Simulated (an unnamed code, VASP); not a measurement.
# SnSe2 in two plane-wave programs, part 2 of 2

Aim: how closely do two programs agree when they are given the same cell, functional and k mesh? The cell is taken from a series of runs on this material, whose earlier steps may have relaxed, scaled, displaced or heated it; both programs get it as it stands.

VASP 6.6.1 and the unnamed code.

So far: The structure; VASP: zone-centre phonons, PBE.

## Step 3: unnamed code: zone-centre phonons, PBE

Level of this step: the unnamed code beside VASP: Kohn-Sham DFT, plane waves, PBE (unnamed code).

The unnamed code runs on its PAW soft_1 files.

The same cell, functional, mesh and smearing now go to the unnamed code, which takes its cutoff from its data sets.

input.yaml

```yaml
crystal:
  lattice:
    - [3.9459626867, 0.0, 0.0]
    - [-1.9729813433, 3.4173039291, 0.0]
    - [0.0, 0.0, 30.46]
  atoms:
    - { symbol: Sn, position: [0.3333333333, 0.6666666667, 0.3282994091] }
    - { symbol: Se, position: [0.6666666667, 0.3333333333, 0.384547335] }
    - { symbol: Se, position: [0.6666666667, 0.3333333333, 0.2720514831] }
  periodic: [true, true, false]
kpoints:
  mp_grid: { grid: [12, 12, 1] }
hamiltonian:
  xc: pbe
  pseudopotentials: { kind: paw, paw: { folder: soft_1 } }
scf:
  occupations: { method: gaussian, width: 0.1 }
output:
  eigenvalues: true
phonons:
  method: dfpt
```

On the command line:

```console
> dft run input.yaml --threads 4 --pin off --max-ram 16384MiB --backend cpu --events-out ev --progress --plain --runs-dir out
```

Numbers of over 12 decimals in the logs are rounded to 6 here.

Output:

```text
Warning: crystal.symmetry: narrowed to the stabiliser of the run's FFT grids — unitary ops 12 → 6. A phonons.method: dfpt run fills in the rows of the dynamical matrix that it does not solve by its symmetry operations, which is exact only for operations that map its FFT grids onto themselves: filled in by any other, the frequencies could depend on the order in which like atoms are typed, or, by more than the grids' own error, on where the crystal sits among the grids' points. Excluded: 6 operations. The run can therefore solve more perturbations, solve them on more k-points, or both, and cost more. [rest of the remark cut]
Engine: dft, aarch64-unknown-linux-gnu
Pseudopotentials: kind: paw
Pseudopotential: Sn, paw, valence charge 14, recommended cutoff 420 eV (normal), soft_1/Sn.paw
Pseudopotential: Se, paw, valence charge 16, recommended cutoff 420 eV (normal), soft_1/Se.paw
Functional definition: PBE
  parameter kappa = 0.804
  parameter beta = 0.066725
  exchange = pbe_x(kappa = kappa, mu = beta*pi^2/3)
  correlation = pbe_c(beta = beta)
Crystal: 3 atoms, lattice volume = 410.740 Å³
Basis set: ecut = 420 eV, 8153 PW (Γ), exchange–correlation on 54×54×432 points (8 copies of the dense FFT grid, shifted against one another)
Bands: 28, of which v1, the nominal top of the filled ones, is band 23 counted from 1 (22 counted from 0)
Symmetry: 12 space group operations
k-points: 43 of 144 (irreducible under 2 space group operations, time reversal used)
Non-local potential: Sn, projectors of the file, l = 0: 2, l = 1: 2, l = 2: 2, l = 3: 1
Non-local potential: Se, projectors of the file, l = 0: 2, l = 1: 2, l = 2: 3, l = 3: 1
PAW form: soft (Blöchl's): semilocal exchange-correlation on the pseudo side does not see the compensation charge
PAW one-centre angular grid: Sn, 590 points (default); XC on 64 Gauss nodes
PAW one-centre angular grid: Se, 590 points (default); XC on 64 Gauss nodes
Initial density: superposition of atomic densities (neutral atoms: chi_scale 0, normalization atom)
Initial wavefunctions: pseudopotential atomic-orbital guess
Functional: x = pbe(κ = 0.804, μ = 0.219515), c = pbe(β = 0.066725)
SCF iter   1: F=—  HF=-16962.993067 eV  |F-HF|=—  |Δ(HF+E_count)|=         —  Δρ=1.34e-2  dr2=1.49e0  ethr=3.10e-3  ⟨swp⟩=14.3  Hψ=7802  notcnv=0
preconditioner: auto → Resta (q_TF=auto, 1.894 Å⁻¹)  ε∞=1.6  [insulator: Δε(μ)=0.465 eV  Ē_g=9.213 eV  σ=0.100 eV  W_gap=1.00  n_scr=48 (ndim 8)  ℏωp=7.3 eV  f_vac=0.764  D(μ)=0.00/eV (n_scr^D=0)  ε∞_Penn≈1.6  vacuum switching on, ρ_ref=6.2e-3 e/Å³]
SCF iter   2: F=—  HF=-16962.634661 eV  |F-HF|=—  |Δ(HF+E_count)|=   3.58e-1  Δρ=5.80e-3  dr2=2.20e-1  ethr=3.10e-3  ⟨swp⟩=4.1  Hψ=2496  notcnv=0  defer=35
preconditioner: auto → LDOS  [metal: Δε(μ)=0.085 eV  Ē_g=8.933 eV  σ=0.100 eV  W_gap=0.43  n_scr=48 (ndim 8)  ℏωp=7.3 eV  f_vac=0.766  D(μ)=0.94/eV (n_scr^D=6)  β→1.0]
SCF iter   3: F=—  HF=-16962.601463 eV  |F-HF|=—  |Δ(HF+E_count)|=   3.32e-2  Δρ=2.25e-3  dr2=4.78e-2  ethr=4.79e-4  ⟨swp⟩=4.2  Hψ=3023  notcnv=0  defer=30
SCF iter   4: F=—  HF=-16962.594341 eV  |F-HF|=—  |Δ(HF+E_count)|=   7.12e-3  Δρ=7.29e-4  dr2=4.30e-3  ethr=1.04e-4  ⟨swp⟩=3.0  Hψ=2113  notcnv=0  defer=30
SCF iter   5: F=—  HF=-16962.593311 eV  |F-HF|=—  |Δ(HF+E_count)|=   1.03e-3  Δρ=1.72e-4  dr2=1.93e-4  ethr=9.34e-6  ⟨swp⟩=3.6  Hψ=2214  notcnv=0  defer=30
SCF iter   6: F=—  HF=-16962.593323 eV  |F-HF|=—  |Δ(HF+E_count)|=   1.25e-5  Δρ=4.38e-5  dr2=7.67e-6  ethr=4.20e-7  ⟨swp⟩=2.9  Hψ=2123  notcnv=0  defer=30
SCF iter   7: F=—  HF=-16962.593332 eV  |F-HF|=—  |Δ(HF+E_count)|=   8.55e-6  Δρ=5.49e-6  dr2=1.69e-7  ethr=1.67e-8  ⟨swp⟩=3.1  Hψ=1954  notcnv=0  defer=30
SCF iter   8: F=—  HF=-16962.593373 eV  |F-HF|=—  |Δ(HF+E_count)|=   4.15e-5  Δρ=8.15e-7  dr2=2.78e-9  ethr=3.67e-10  ⟨swp⟩=3.2  Hψ=2404  notcnv=0  defer=30
SCF iter   9: F=—  HF=-16962.593373 eV  |F-HF|=—  |Δ(HF+E_count)|=   1.89e-8  Δρ=2.68e-7  dr2=1.92e-10  ethr=6.04e-12  ⟨swp⟩=3.3  Hψ=2599  notcnv=0  defer=30
SCF iter  10: F=—  HF=-16962.593373 eV  |F-HF|=—  |Δ(HF+E_count)|=   1.07e-9  Δρ=5.27e-8  dr2=1.03e-11  ethr=1.00e-12  ⟨swp⟩=2.5  Hψ=2298  notcnv=0  defer=30
SCF iter  11: F=-16962.593373 eV  HF=-16962.593373 eV  |F-HF|=7.64e-11  |Δ(HF+E_count)|=  3.20e-10  Δρ=9.71e-9  dr2=5.10e-13  ethr=1.00e-12  ⟨swp⟩=18.6  Hψ=7859  notcnv=0
SCF 1 converged in 11 iterations: F = -16962.593373 eV  dr2 = 5.10e-13
  greatest PAW one-centre occupation: 1.000 electrons in one spin orbital (limit 2), on the Se atom at site 2 (counted from 0), in its partial waves of l = 2
DFPT response loops at Γ: preconditioner auto → none (partly filled bands, converged f_vac=0.768); β = 0.50; Broyden in place of MSR1
SCF converged after 11 iterations
Free energy (F): -16962.593373 eV
Harris-Foulkes:  -16962.593373 eV  (|F-HF|=7.64e-11)
Internal energy: -16962.590370 eV  (E = F + TS)
E sigma→0 (E₀):  -16962.591871 eV
Entropy (-TS):   -0.003003 eV (-1.001 meV/atom)
Fermi energy:    -5.856385 eV
--- Per-component energies (eV) ---
  E_band       = -1506.299017
  E_kinetic    = 385.349036
  E_local      = -90146.337251  (includes V_loc(G=0)·N_el)
  E_nonlocal   = -563.601289
  E_hartree    = 44889.165346
  E_xc         = -293.010106
  E_vxc        = -256.947244  (∫ρ·V_xc dr)
  E_paw        = -8631.522504  (= ΣΔE_a)
  E_vpaw       = -703.092512  (= ΣTr[D̂ρ^β])
  E_aug_tail   = -0.000428  (compensation charges beyond the density's cutoff)
  E_ewald      = 37397.366826
  E_smearing   = -0.003003  (= −TS)
  E_closure    = 0.000000  (closes the sum)
  Σ components = -16962.593373   (vs F -16962.593373, Δ=0.00e0)
--- Band table (eV; the first three rows and the last of 43) ---
  k-point 0: bands = [... 19 lower, -6.7942, -6.7942, -5.9465, -5.9465, -5.6772, -2.6931, -2.0932, -2.0932, ... 1 higher]
  k-point 1: bands = [... 19 lower, -7.1434, -6.9092, -6.2667, -5.9910, -5.2350, -2.3321, -2.3288, -1.9545, ... 1 higher]
  k-point 2: bands = [... 19 lower, -7.4341, -7.1902, -6.6260, -6.1077, -4.8732, -2.6688, -1.6845, -1.6423, ... 1 higher]
  k-point 42: bands = [... 19 lower, -9.0297, -8.9525, -7.3558, -6.0866, -4.9623, -2.8254, -1.2107, -0.6424, ... 1 higher]
--- Phonons (Γ-DFPT): 6 representative perturbations + reference, on 43 of 144 k-points (Σ response iterations 23) ---
  ASR residual: 7.159e-5 → 0.000e0 eV/Å²; symmetrization residual: 2.357e-5 eV/Å²
  The last average, over the group as it would stand without the narrowing to the FFT grids, took up to 4.772e-6 eV/Å² of the zone centre's force constants
  ASR residual per site (eV/Å²): 7.16e-5 1.30e-5 1.83e-5
  Γ frequencies (cm⁻¹): -99.29 -99.29 0.00 0.00 0.00 115.22 115.22 196.17 212.47
  non-analytic LO–TO correction: not included (Born effective charges unavailable; polar crystals: no LO–TO splitting at Γ)
```

It took 1.8 min on 4 threads of Arm Neoverse V1, shared host; peak memory 1.9 GiB.

The column dr2 measures how far the density is from self-consistency, as an energy; F and HF (Harris–Foulkes) agree once it is small.

## Step 4: Comparison

Known differences besides the potentials themselves: the unnamed code cuts the interaction across the vacuum, VASP repeats the sheet with a dipole correction (LDIPOL); the data sets hold 46 valence electrons in the unnamed code (on its PAW soft_1 files) and 26 in VASP; the cutoff is 420 eV in the unnamed code and 500 eV in VASP. Total energies have different zeros and are not compared.

Compared:

```csv
quantity,unnamed code,VASP,difference
frequency 3 of the sorted lists (cm⁻¹),0.0,-45.6,+45.6
```

That frequency is where the two lists differ most. Here are all the zone-centre modes by rising frequency (cm⁻¹; imaginary ones negative). Three are rigid translations and should lie at zero:

```
program                                                        modes
 unnamed     -99.3, -99.3, 0.0, 0.0, 0.0, 115.2, 115.2, 196.2, 212.5
   VASP  -99.5, -99.5, -45.6, -0.3, -0.3, 115.9, 115.9, 196.5, 208.3
```

Not compared: the zone-centre modes one by one (VASP has an acoustic mode far from zero). Where the cell holds vacuum, a pressure given here is an average over it and none of the material.

## Step 5: Results

| Quantity | Value |
| --- | --- |
| difference in frequency 3 of the sorted lists (zone-centre phonons, PBE) | 46 cm⁻¹ |

**Reading.** The difference in frequency 3 of the sorted lists is 46 cm⁻¹ (zone-centre phonons, PBE). The data sets hold unlike numbers of valence electrons (46 in the unnamed code and 26 in VASP), so part of the differences may come from the potentials. What causes the difference of the zone-centre phonons, PBE pair stays open here. How closely two codes agree says nothing of how well the functional describes the real material.

## A fault in the set-up: the dipole correction in a response run

The run discussed here is shown in an earlier part, not in this one.

The input of VASP's phonon run of SnSe2 at PBE combines linear response (IBRION = 8) with the dipole correction (LDIPOL). VASP doesn't warn of that, but in this version the combination can spoil the modes that move atoms along the normal. The modes show it: a free slab can be moved in any direction at no cost, so three of them must be zero, yet only two lie within 10 cm⁻¹ of zero.

The rerun leaves the dipole correction out. Changes to INCAR:

```diff
-LDIPOL = .TRUE.
-IDIPOL = 3
-DIPOL = 0.5 0.5 0.328
-LVHAR = .TRUE.
-KPAR = 2
+KPAR = 8
```

KPAR shares the k points among the ranks. Before and after:

| run | LDIPOL |
| --- | --- |
| first run | on |
| rerun | off |
| finite displacements | on |

The modes in cm⁻¹, with imaginary ones negative and each column sorted, so that a row need not be the same vibration throughout:

| no. | first run | rerun | finite displacements | unnamed code, unchanged |
| --- | --- | --- | --- | --- |
| 1 | -99.5 | -99.5 | -99.6 | -99.3 |
| 2 | -99.5 | -99.5 | -99.6 | -99.3 |
| 3 | -45.6 | -0.3 | -0.2 | 0.0 |
| 4 | -0.3 | -0.3 | -0.2 | 0.0 |
| 5 | -0.3 | 0.0 | 0.0 | 0.0 |
| 6 | 115.9 | 115.9 | 115.7 | 115.2 |
| 7 | 115.9 | 115.9 | 115.7 | 115.2 |
| 8 | 196.5 | 196.4 | 196.4 | 196.2 |
| 9 | 208.3 | 213.0 | 213.1 | 212.5 |

Finite displacements (IBRION = 6) are an independent check, and do work with the dipole correction. Row by row, the rerun and that check differ by at most 0.2 cm⁻¹. The first run was on 2 MPI ranks of Intel Xeon Platinum 8259CL at 2.50GHz (Skylake/Cascade Lake), shared host. The new runs used another build of VASP 6.6.1, on 8 MPI ranks of AMD EPYC (Zen 3) in a virtual machine, shared host.

Row by row, the first run and the rerun differ most at no. 3 (-45.6 against -0.3 cm⁻¹). Row by row, the rerun and the unnamed code differ by at most 0.7 cm⁻¹. These values supersede the first ones. Other numbers and conclusions above still rest on the first settings, and may be off too.

[Lines on the potential files, build, host, timing and source positions are cut from VASP's logs without a mark.]

[Logs are printed without paths, hosts, clocks, repeated set-up lines and the standing remarks that a program may print on its own settings, such as how far it seeks lower states.]

[Hosts, paths, dates, database ids (printed as entryN), source tags and the programs' standing remarks are cut or masked in the printed files.]

[VASP runs that did not converge can be left out without a line of their own.]
